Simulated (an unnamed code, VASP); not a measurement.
# NbAgCl3: VASP beside the unnamed code

```
Nb Ag Cl
1.0
     4.75062    0.00000    0.00000
     0.00000    4.75062    0.00000
     0.00000    0.00000    4.75062
Nb Ag Cl
1 1 3
Direct
  0.00000 0.00000 0.00000
  0.50000 0.50000 0.50000
  0.00000 0.50000 0.50000
  0.50000 0.00000 0.50000
  0.50000 0.50000 0.00000
```

Alike in both runs: task relaxation of cell and atoms; functional PBE; k mesh 4 × 4 × 4; occupations gaussian, width 0.1 eV; no spin polarisation.

```csv
,VASP,unnamed code
version,VASP 6.6.1,unnamed code
potentials or method,"VASP PAW PBE potentials, release 64 (Nb_sv, Ag, Cl), cutoff 600 eV","scalar-relativistic, plane waves, PAW"
valence electrons in the cell,45,53
```

The unnamed code gave:

```
gap on the k mesh at the Fermi level, each at its own relaxed structure (eV) : none
relaxed volume (Å³/atom)                                                     : 24.73
relaxed cell length with the largest relative difference (Å)                 : 4.982
```

Question: What did VASP give for the same quantities?

Answer: gap on the k mesh at the Fermi level, each at its own relaxed structure (eV): none; relaxed volume (Å³/atom): 24.67; relaxed cell length with the largest relative difference (Å): 4.978.

A gap of «none» marks a metal or a gap that the smearing closes. VASP's potentials hold 45 valence electrons a cell and the unnamed code's 53, so a difference there can come from the potentials and not from the codes.

Noted on VASP's run: the volume moved by over 15 %; too few bands were computed for a metal, which may touch its energy and stress.

Run times:

|  | VASP | unnamed code |
| --- | --- | --- |
| wall time | not given | 11 s |
| run on | 1 core | 1 thread |
| processor | Intel Xeon 8259CL | Arm Neoverse V1 |
| launch command | `mpirun -np 1 vasp_std > vasp.out` | `dft run input.yaml --threads 1 --pin off --max-ram 2560MiB --backend cpu --events-out ev --progress --plain --runs-dir out` |

Each run was timed once on a host shared with other jobs, which can slow it. The unnamed code's time covers its whole relaxation, of 5 steps. The unnamed code was a development build. These times show the scale of the cost.

A second look at the settings:

There is a warning in the output of the VASP run above:

```
Your highest band is occupied at some k-points! Unless you are
performing a calculation for an insulator or semiconductor, without
unoccupied bands, you have included TOO FEW BANDS!! Please increase
the parameter NBANDS in file INCAR to ensure that the highest band
is unoccupied at all k-points. It is always recommended to include
a few unoccupied bands to accelerate the convergence of
molecular-dynamics runs (even for insulators or semiconductors),
since the presence of unoccupied bands improves wavefunction
prediction and helps to suppress 'band-crossings'.
```

With 27 bands the highest one wasn't always empty. A run without an empty band can't tell whether further states should be occupied, and if they should, its results are off.

So the calculation was run again with this line in the INCAR, all else as before:

```
NBANDS = 38
```

The warning no longer appears.

|  | first run | second run |
| --- | --- | --- |
| relaxed volume per atom (Å³) | 24.67 | 24.68 |
| relaxed length of the first cell vector (Å) | 4.978 | 4.978 |

Here the values hardly move, which could only be known by checking.

Both runs used VASP 6.6.1, the later one in a build with local bug fixes.
